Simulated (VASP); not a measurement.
**Cu: relaxation of cell and atoms with PBE**

Crystal: Cu.

```
CELL_PARAMETERS angstrom
0.00000 1.73782 1.73782
1.73782 0.00000 1.73782
1.73782 1.73782 0.00000
ATOMIC_POSITIONS crystal
Cu 0.00000 0.00000 0.00000
```

```
Program             : VASP 6.6.1
Task                : relaxation of cell and atoms
Functional          : PBE
Potentials or basis : VASP PAW PBE potentials, recommended
Cutoff              : 250 eV
k mesh              : 20 × 20 × 20
Occupations         : gaussian, width 0.1 eV
Spin                : no spin polarisation
Target pressure     : 7.3 GPa
Potential folders   : Cu Cu
Target pressure     : 7.3 GPa
```

```yaml
Relaxed_volume: 9.94 Å³/atom
Relaxed_cell: a = 2.413 Å, b = 2.413 Å, c = 2.413 Å, α = 60.00°, β = 60.00°, γ = 60.00°
Space_group_after_relaxing: Fm-3m (No. 225)
Energy_change_on_relaxing_the_enthalpy_is_what_falls: -27.1 meV/atom
Ionic_steps: 4
Pressure_after_relaxing: 7.3 GPa
```

The path:
```tsv
step	energy change (eV)	largest force (eV/Å)	pressure (GPa)	volume (Å³)
1	0.0000	0.0000	-22.46	10.50
2	1.0189	0.0000	170.14	7.80
3	-0.0284	0.0000	5.53	9.97
4	-0.0271	0.0000	7.31	9.94
```

Final structure:
```yaml
crystal:
  lattice:
    - [0.00000, 1.70645, 1.70645]
    - [1.70645, 0.00000, 1.70645]
    - [1.70645, 1.70645, 0.00000]
  atoms:
    - { symbol: Cu, position: [0.00000, 0.00000, 0.00000] }
```

Run time: 14 s on 1 thread of Intel(R) Xeon(R) 6975P-C (Granite Rapids), on a shared host, peak memory 0.12 GiB.

Caveat: the cell is relaxed towards a set pressure, so the enthalpy falls and the energy may rise. PBE usually gives volumes a little too large and moduli too small.

A closer look at the VASP input:

There is a fault in the input of the VASP run above. ENCUT = 250 eV lies below the default cutoff (ENMAX) of the Cu potential. An incomplete basis shows most in the stress, where it acts as a false pressure (Pulay stress), and so also in a relaxed cell. The usual choice for stresses is about 1.3 times the largest ENMAX.

The run was repeated with this line in the INCAR, all else as before:

```
ENCUT = 390
```

|  | first run | second run |
| --- | --- | --- |
| relaxed volume per atom (Å³) | 9.94 | 11.43 |
| relaxed length of the first cell vector (Å) | 2.413 | 2.528 |

With the change the relaxed volume per atom grows by 1.49 Å³ (15 %). As far as this setting goes, the second run's values are the better ones. The other settings and the input cell are as before, and weren't tested.

Both runs used VASP 6.6.1, the later one in a build with local bug fixes that don't change this comparison. The second took 35 s on one core of an Intel Xeon 6975P-C, on a shared host.

The run was launched with:

```sh
cat potpaw_PBE.64/Cu/POTCAR > POTCAR
mpirun -np 1 vasp_std > vasp.out
```
